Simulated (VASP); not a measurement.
# Which face does Rh expose?

Which face of Rh is cheapest, and which holds its electrons hardest?

Program: VASP 6.6.1. Level of theory: PBE; plane waves and PAW (Rh). Results are calculated unless marked as measured.

## 1. Starting point

It takes space group Fm-3m (No. 225, cubic). Conventional cell: a = 3.800 Å, b = 3.800 Å, c = 3.800 Å, α = 90.00°, β = 90.00°, γ = 90.00°. Nearest to Rh lie 12 Rh at 2.69 Å.

## 2. The bulk reference, job relaxation, k-mesh 17×17×17

The bulk crystal is relaxed first, so that the slabs are cut at this functional's lattice.

Contents of INCAR:

```
SYSTEM = Rh
PREC = Accurate
ENCUT = 420
EDIFF = 1E-06
NELM = 120
ISMEAR = 1
SIGMA = 0.15
LREAL = .FALSE.
ALGO = Normal
GGA = PE
NBANDS = 10
LASPH = .TRUE.
LORBIT = 11
LWAVE = .FALSE.
LCHARG = .FALSE.
KPAR = 4
IBRION = 2
NSW = 30
ISIF = 3
EDIFFG = -0.01
POTIM = 0.4
```

Contents of POSCAR:

```
Rh
1.0
    0.0000000000      1.9000000000      1.9000000000
    1.9000000000      0.0000000000      1.9000000000
    1.9000000000      1.9000000000      0.0000000000
Rh
1
Direct
    0.0000000000      0.0000000000      0.0000000000
```

Contents of KPOINTS:

```
Automatic mesh
0
Gamma
17 17 17
0 0 0
```

Potentials, in the order of the species: Rh (PBE family, release 64).

On the command line:

```bash
> mpirun -np 4 vasp_std
```

The program printed:

```text
[banner, memory and clock lines left out]
running    4 mpi-ranks, on    1 nodes
 distrk:  each k-point on    1 cores,    4 groups
 distr:  one band on    1 cores,    1 groups

 POSCAR found type information on POSCAR Rh
 POSCAR found :  1 types and       1 ions
 LDA part: xc-table for (Slater+PW92), standard interpolation
 POSCAR, INCAR and KPOINTS ok, starting setup
 FFT: planning ... GRIDC
 FFT: planning ... GRID_SOFT
 FFT: planning ... GRID
 WAVECAR not read
 entering main loop
       N       E                     dE             d eps       ncg     rms          rms(c)
DAV:   1     0.247050875732E+02    0.24705E+02   -0.37332E+03  3416   0.656E+02
DAV:   2    -0.749617938955E+01   -0.32201E+02   -0.31036E+02  3484   0.145E+02
DAV:   3    -0.780402551966E+01   -0.30785E+00   -0.30712E+00  4108   0.158E+01
DAV:   4    -0.780437212362E+01   -0.34660E-03   -0.34659E-03  3942   0.543E-01
DAV:   5    -0.780437300022E+01   -0.87661E-06   -0.87783E-06  3912   0.256E-02    0.105E+01
DAV:   6    -0.732194394644E+01    0.48243E+00   -0.14743E+00  3514   0.102E+01    0.387E+00
DAV:   7    -0.728124031593E+01    0.40704E-01   -0.11213E-01  3706   0.269E+00    0.144E+00
DAV:   8    -0.727583510047E+01    0.54052E-02   -0.57203E-03  3514   0.702E-01    0.539E-01
DAV:   9    -0.727471489857E+01    0.11202E-02   -0.38046E-04  3452   0.183E-01    0.618E-02
DAV:  10    -0.727469890718E+01    0.15991E-04   -0.46513E-06  4154   0.195E-02    0.138E-02
DAV:  11    -0.727469592496E+01    0.29822E-05   -0.85745E-08  2218   0.293E-03    0.603E-04
DAV:  12    -0.727469593274E+01   -0.77803E-08   -0.60997E-09  1698   0.598E-04
   1 F= -.72746959E+01 E0= -.72754011E+01  d E =-.727470E+01
 curvature:   0.00 expect dE= 0.000E+00 dE for cont linesearch  0.000E+00
 trial: gam= 0.00000 g(F)=  0.123E-63 g(S)=  0.218E-01 ort = 0.000E+00 (trialstep = 0.100E+01)
 search vector abs. value=  0.218E-01
 bond charge predicted
       N       E                     dE             d eps       ncg     rms          rms(c)
DAV:   1    -0.745502863623E+01   -0.18033E+00   -0.41216E+00  3334   0.201E+01    0.293E+00
DAV:   2    -0.727313705774E+01    0.18189E+00   -0.67197E-01  3304   0.655E+00    0.868E-01
DAV:   3    -0.726795223717E+01    0.51848E-02   -0.22506E-02  3576   0.104E+00    0.421E-01
DAV:   4    -0.726791697908E+01    0.35258E-04   -0.19697E-03  3482   0.318E-01    0.565E-02
DAV:   5    -0.726796903705E+01   -0.52058E-04   -0.52633E-05  4028   0.442E-02    0.151E-02
DAV:   6    -0.726797307566E+01   -0.40386E-05   -0.56638E-07  2882   0.732E-03    0.110E-03
DAV:   7    -0.726797317460E+01   -0.98942E-07   -0.17791E-08  1694   0.112E-03
   2 F= -.72679732E+01 E0= -.72687530E+01  d E =0.672276E-02
[...]
3 F= -.72786740E+01 E0= -.72794066E+01  d E =-.397808E-02
[...]
4 F= -.72786720E+01 E0= -.72794040E+01  d E =-.397606E-02
 curvature:  -0.18 expect dE=-0.246E-05 dE for cont linesearch -0.246E-05
 ZBRENT: accuracy reached
 trial: gam=-0.02428 g(F)=  0.327E-66 g(S)=  0.135E-04 ort = 0.544E-03 (trialstep = 0.873E+00)
 search vector abs. value=  0.850E-08
 bond charge predicted
       N       E                     dE             d eps       ncg     rms          rms(c)
DAV:   1    -0.727867281096E+01   -0.46774E-06   -0.11859E-06  1658   0.864E-03    0.160E-03
DAV:   2    -0.727867274630E+01    0.64667E-07   -0.17915E-07  1650   0.366E-03
   5 F= -.72786727E+01 E0= -.72794048E+01  d E =-.752523E-06
 ZBRENT: can't locate minimum, use default step
 trial-energy change:   -0.000001  1 .order   -0.000000   -0.000000   -0.000000
 step:   3.4908(harm=  6.9722)  dis= 0.00000  next Energy=    -7.278673 (dE=-0.118E-05)
 reached required accuracy - stopping structural energy minimisation
```

It took 12 s on 4 MPI ranks of Intel Xeon Platinum 8259CL at 2.50GHz (Skylake/Cascade Lake), shared host; peak memory 0.54 GiB; 45 s of CPU time.

The logs omit lines about the potential files and the build; timing stands in the text.

OUTCAR, selected parts (step 2):

```text
ion  position               nearest neighbor table
   1  0.000  0.000  0.000-

  LATTYP: Found a face centered cubic cell.
 ALAT       =     3.8000000000

 Subroutine GETGRP returns: Found 48 space group operations
 (whereof 48 operations were pure point group operations)

The static configuration has the point symmetry O_h .

 Found    165 irreducible k-points:

   k-points           NKPTS =    165   k-points in BZ     NKDIM =    165   number of bands    NBANDS=     10

   dimension x,y,z NGX =    18 NGY =   18 NGZ =   18
   dimension x,y,z NGXF=    36 NGYF=   36 NGZF=   36

   ENCUT  =  420.0 eV  30.87 Ry    5.56 a.u.   4.49  4.49  4.49*2*pi/ulx,y,z

   NELECT =       9.0000    total number of electrons

 k-points in reciprocal lattice and weights: Automatic mesh
   0.00000000  0.00000000  0.00000000       0.000
   0.05882353  0.00000000  0.00000000       0.002
   0.11764706  0.00000000  0.00000000       0.002
   0.17647059  0.00000000  0.00000000       0.002
   0.23529412  0.00000000  0.00000000       0.002
   0.29411765  0.00000000  0.00000000       0.002
   0.35294118  0.00000000  0.00000000       0.002
   0.41176471  0.00000000  0.00000000       0.002
   0.47058824  0.00000000  0.00000000       0.002
[...]
-0.29411765  0.47058824  0.17647059       0.005
  -0.29411765  0.47058824  0.23529412       0.005

 average (electrostatic) potential at core
       1 -62.1319

 E-fermi :  11.4446

 k-point     1 :       0.0000    0.0000    0.0000
  band No.  band energies     occupation
    ...
      2       8.4469      2.00000
      3       8.4469      2.00000
      4       8.4469      2.00000
      5      10.4766      2.00000
      6      10.4766      2.00000
      7      27.4746      0.00000
      8      27.6090      0.00000
      9      32.8420      0.00000
     10      32.8420      0.00000

 k-point     2 :       0.0588    0.0000    0.0000
  band No.  band energies     occupation
    ...
      2       8.3868      2.00000
      3       8.5001      2.00000
      4       8.5001      2.00000
      5      10.4471      2.00000
      6      10.4471      2.00000
      7      27.6094      0.00000
      8      27.6710      0.00000
      9      32.0664      0.00000
     10      33.0408      0.00000

 k-point     3 :       0.1176    0.0000    0.0000
  band No.  band energies     occupation
    ...
      2       8.2404      2.00000
      3       8.6366      2.00000
      4       8.6366      2.00000
      5      10.3870      2.00000
      6      10.3870      2.00000
      7      27.6081      0.00000
      8      28.1832      0.00000
      9      30.4990      0.00000
     10      33.6140      0.00000

  Total        0.0094604      0.0094604      0.0094604     -0.0000000     -0.0000000     -0.0000000
  in kB        1.0849323      1.0849323      1.0849323     -0.0000000     -0.0000000     -0.0000000
  external PRESSURE =       1.0849323 kB  Pullay stress =       0.0000000 kB

  energy-cutoff  :      420.00
  volume of cell :       13.97
      direct lattice vectors                 reciprocal lattice vectors
    -0.000000000  1.911592993  1.911592993    -0.261561955  0.261561955  0.261561955
     1.911592993  0.000000000  1.911592993     0.261561955 -0.261561955  0.261561955
     1.911592993  1.911592993  0.000000000     0.261561955  0.261561955 -0.261561955

 POSITION                                       TOTAL-FORCE (eV/Angst)
 -----------------------------------------------------------------------------------
     -0.00000      1.91159      1.91159         0.000000      0.000000      0.000000
 -----------------------------------------------------------------------------------
    total drift:                                0.000000      0.000000      0.000000

  FREE ENERGIE OF THE ION-ELECTRON SYSTEM (eV)
  ---------------------------------------------------
  free  energy   TOTEN  =        -7.2786727463 eV

  energy  without entropy=       -7.2808687759  energy(sigma->0) =       -7.27940476

 reached required accuracy - stopping structural energy minimisation

 total charge
# of ion       s       p       d       tot
------------------------------------------
    1        0.498   0.562   7.351   8.410

[... 3 further parts left out ...]
```

This run has no spin polarisation. Its electron count is odd, so without a moment it is a metal by construction. The run keeps the 48 symmetry operations of its start, so it cannot find a distortion of lower symmetry.

Relaxation path:

| step | energy less that of the first step (eV) | largest force (eV/Å) | pressure (GPa) | volume (Å³) |
| --- | --- | --- | --- | --- |
| 1 | 0.0000 | 0.0000 | 5.07 | 13.72 |
| 2 | 0.0067 | 0.0000 | -7.47 | 14.42 |
| 3 | -0.0040 | 0.0000 | -0.14 | 13.98 |
| 4 | -0.0040 | 0.0000 | 0.12 | 13.97 |
| 5 | -0.0040 | 0.0000 | 0.11 | 13.97 |

| conventional cell, symmetrised | before | after | change |
| --- | --- | --- | --- |
| a (Å) | 3.800 | 3.823 | +0.6 % |
| b (Å) | 3.800 | 3.823 | +0.6 % |
| c (Å) | 3.800 | 3.823 | +0.6 % |
| volume (Å³/atom) | 13.72 | 13.97 | +1.8 % |

Final coordinates:

```
Rh
1.0
     0.00000    1.91159    1.91159
     1.91159    0.00000    1.91159
     1.91159    1.91159    0.00000
Rh
1
Direct
  0.00000 0.00000 0.00000
```

Numbers from this step:

| Property | Result |
| --- | --- |
| electronic cycles | 29 |
| electrons | 9 |
| free energy (TOTEN) | -7.279 eV |
| energy at zero smearing | -7.279 eV |
| Fermi energy | 11.44 eV |
| labelled metallic, from the levels on this mesh | yes |

The run ended after 5 ionic steps, 0.004 eV below its first step, once forces and stress met EDIFFG = -0.01.

Energy at zero smearing: -7.27940 eV.

## 3. The bulk reference, job self-consistent run, k-mesh 21×21×21

Contents of INCAR:

```
SYSTEM = Rh
PREC = Normal
ENCUT = 320
EDIFF = 1E-06
NELM = 120
ISMEAR = 1
SIGMA = 0.15
LREAL = .FALSE.
ALGO = Fast
GGA = PE
NBANDS = 10
LASPH = .TRUE.
LORBIT = 11
LWAVE = .FALSE.
LCHARG = .FALSE.
KPAR = 4
```

Contents of POSCAR:

```
Rh
1.0
    0.0000000000      1.9115929935      1.9115929935
    1.9115929935      0.0000000000      1.9115929935
    1.9115929935      1.9115929935      0.0000000000
Rh
1
Direct
    0.0000000000      0.0000000000      0.0000000000
```

Contents of KPOINTS:

```
Automatic mesh
0
Gamma
21 21 21
0 0 0
```

On the command line:

```bash
> mpirun -np 4 vasp_std
```

The program printed:

```text
[... set-up lines as in an earlier step ...]
 entering main loop
       N       E                     dE             d eps       ncg     rms          rms(c)
DAV:   1     0.177562002394E+02    0.17756E+02   -0.30155E+03  5962   0.504E+02
DAV:   2    -0.760583351906E+01   -0.25362E+02   -0.24377E+02  6068   0.123E+02
DAV:   3    -0.780907627090E+01   -0.20324E+00   -0.20304E+00  7270   0.124E+01
DAV:   4    -0.780928994431E+01   -0.21367E-03   -0.21366E-03  6762   0.402E-01
DAV:   5    -0.780929050391E+01   -0.55960E-06   -0.55994E-06  6690   0.193E-02    0.998E+00
RMM:   6    -0.732105222523E+01    0.48824E+00   -0.64663E-01  5806   0.746E+00    0.363E+00
RMM:   7    -0.728322605577E+01    0.37826E-01   -0.49917E-02  6245   0.224E+00    0.138E+00
RMM:   8    -0.727852065802E+01    0.47054E-02   -0.82689E-03  6340   0.819E-01    0.541E-01
RMM:   9    -0.727724465630E+01    0.12760E-02   -0.10292E-03  6708   0.304E-01    0.224E-02
RMM:  10    -0.727726478499E+01   -0.20129E-04   -0.51814E-05  6867   0.670E-02    0.387E-02
RMM:  11    -0.727725345573E+01    0.11329E-04   -0.11289E-05  6908   0.316E-02    0.480E-03
RMM:  12    -0.727725440467E+01   -0.94894E-06   -0.10251E-06  4993   0.937E-03
   1 F= -.72772544E+01 E0= -.72774748E+01  d E =0.661243E-03
```

Wall time 3.4 s (4 MPI ranks); peak memory 0.44 GiB.

From OUTCAR (step 3):

```text
  LATTYP: Found a face centered cubic cell.
 ALAT       =     3.8231859870

The static configuration has the point symmetry O_h .

 Found    286 irreducible k-points:

   k-points           NKPTS =    286   k-points in BZ     NKDIM =    286   number of bands    NBANDS=     10

   dimension x,y,z NGX =    12 NGY =   12 NGZ =   12
   dimension x,y,z NGXF=    24 NGYF=   24 NGZF=   24

   ENCUT  =  320.0 eV  23.52 Ry    4.85 a.u.   3.94  3.94  3.94*2*pi/ulx,y,z

   NELECT =       9.0000    total number of electrons

 E-fermi :  11.4397

 k-point     1 :       0.0000    0.0000    0.0000
  band No.  band energies     occupation
    ...
      2       8.4448      2.00000
      3       8.4448      2.00000
      4       8.4448      2.00000
      5      10.4727      2.00000
      6      10.4727      2.00000
      7      27.4755      0.00000
      8      27.6008      0.00000
      9      32.8411      0.00000
     10      32.8411      0.00000

 k-point     2 :       0.0476    0.0000    0.0000
  band No.  band energies     occupation
    ...
      2       8.4049      2.00000
      3       8.4801      2.00000
      4       8.4801      2.00000
      5      10.4528      2.00000
      6      10.4528      2.00000
      7      27.6008      0.00000
      8      27.6056      0.00000
      9      32.3081      0.00000
     10      32.9716      0.00000

  Total       -0.0781675     -0.0781675     -0.0781675     -0.0000000     -0.0000000      0.0000000
  in kB       -8.9643851     -8.9643851     -8.9643851     -0.0000000     -0.0000000      0.0000000
  external PRESSURE =      -8.9643851 kB  Pullay stress =       0.0000000 kB

  energy-cutoff  :      320.00
  volume of cell :       13.97
      direct lattice vectors                 reciprocal lattice vectors
     0.000000000  1.911592994  1.911592994    -0.261561955  0.261561955  0.261561955
     1.911592994  0.000000000  1.911592994     0.261561955 -0.261561955  0.261561955
     1.911592994  1.911592994  0.000000000     0.261561955  0.261561955 -0.261561955

 POSITION                                       TOTAL-FORCE (eV/Angst)
 -----------------------------------------------------------------------------------
      0.00000      0.00000      0.00000         0.000000     -0.000000      0.000000
 -----------------------------------------------------------------------------------
    total drift:                               -0.000000     -0.000000     -0.000000

  FREE ENERGIE OF THE ION-ELECTRON SYSTEM (eV)
  ---------------------------------------------------
  free  energy   TOTEN  =        -7.2772544047 eV

  energy  without entropy=       -7.2779156477  energy(sigma->0) =       -7.27747482

 total charge
# of ion       s       p       d       tot
------------------------------------------
    1        0.500   0.564   7.343   8.407

[... 2 parts as in an earlier step ...]

[... 6 further parts left out ...]
```

This step gave:

```yaml
electronic_cycles: 12
free_energy_toten: -7.277 eV
energy_at_zero_smearing: -7.277 eV
```

Energy at zero smearing: -7.27747 eV.

The run ends at a pressure of -0.90 GPa.

(Part 1 of 5 ends here.)

[Lines on the potential files, build, host, timing and source positions are cut from VASP's logs without a mark.]

[Logs are printed without paths, hosts, clocks, repeated set-up lines and the standing remarks that a program may print on its own settings, such as how far it seeks lower states.]

[Hosts, paths, dates, database ids (printed as entryN), source tags and the programs' standing remarks are cut or masked in the printed files.]

[Runs that stopped without an error message from VASP are left out.]

[In band tables of VASP the shares of atoms and orbitals are scaled to a sum of 1 inside the atoms' spheres.]
